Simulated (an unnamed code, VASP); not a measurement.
BiSb2Se: VASP beside the unnamed code

```
Sb Bi Se
1.0
     3.95738    0.00000    0.00000
    -1.97869    3.42719    0.00000
     0.00000    0.00000    8.82437
Sb Bi Se
2 1 1
Cartesian
  0.0000 0.0000 1.5755
  0.0000 0.0000 7.2489
  0.0000 0.0000 4.4122
  0.0000 0.0000 0.0000
```

Alike in both runs: task relaxation of cell and atoms; functional PBE; k mesh 6 × 6 × 2; occupations gaussian, width 0.1 eV; no spin polarisation.

|  | VASP | unnamed code |
| --- | --- | --- |
| version | VASP 6.6.1 | unnamed code |
| potentials or method | VASP PAW PBE potentials, release 64 (Sb, Bi_d, Se), cutoff 600 eV | scalar-relativistic, plane waves, PAW |
| valence electrons in the cell | 31 | 61 |

The unnamed code gave:

```
gap on the k mesh at the Fermi level, each at its own relaxed structure (eV) : none
relaxed volume (Å³/atom)                                                     : 28.71
relaxed length of the cell vector where the two differ most in proportion (Å)              : 11.925
```

Task: Estimate VASP's values.

Result: gap on the k mesh at the Fermi level, each at its own relaxed structure (eV): none; relaxed volume (Å³/atom): 28.70; relaxed length of the cell vector where the two differ most in proportion (Å): 11.914.

A gap of «none» marks a metal or a gap that the smearing closes. VASP's potentials hold 31 valence electrons a cell and the unnamed code's 61, so a difference there can come from the potentials and not from the codes.

Neither program's run includes spin-orbit coupling. Noted on VASP's run: too few bands were computed for a metal, which may touch its energy and stress.

How long it took:

|  | VASP | unnamed code |
| --- | --- | --- |
| wall time | not given | 164 s |
| run on | 1 core | 1 thread |
| processor | AMD EPYC 9R45 (Zen 5) | Intel Xeon at 2.5 GHz (Skylake/Cascade Lake) |
| launch command | `mpirun -np 1 vasp_std > vasp.out` | `dft run input.yaml --threads 1 --pin off --max-ram 2560MiB --backend cpu --events-out ev --progress --plain --runs-dir out` |

Each run was timed once on a host shared with other jobs, which can slow it. The unnamed code's time covers its whole relaxation, of 17 steps. The unnamed code was a development build. These times show the scale of the cost.

Refining the calculation:

There is a warning in the output of the VASP run above:

```
Your highest band is occupied at some k-points! Unless you are
performing a calculation for an insulator or semiconductor, without
unoccupied bands, you have included TOO FEW BANDS!! Please increase
the parameter NBANDS in file INCAR to ensure that the highest band
is unoccupied at all k-points. It is always recommended to include
a few unoccupied bands to accelerate the convergence of
molecular-dynamics runs (even for insulators or semiconductors),
since the presence of unoccupied bands improves wavefunction
prediction and helps to suppress 'band-crossings'.
```

With 19 bands the highest one wasn't always empty. A run without an empty band can't tell whether further states should be occupied, and if they should, its results are off.

So the calculation was run again with this line in the INCAR, all else as before:

```
NBANDS = 27
```

The warning no longer appears.

|  | first run | second run |
| --- | --- | --- |
| relaxed volume per atom (Å³) | 28.70 | 28.69 |
| relaxed length of the third cell vector (Å) | 11.914 | 11.913 |

Here the values hardly move, which could only be known by checking.

Both runs used VASP 6.6.1, the later one in a build with local bug fixes.
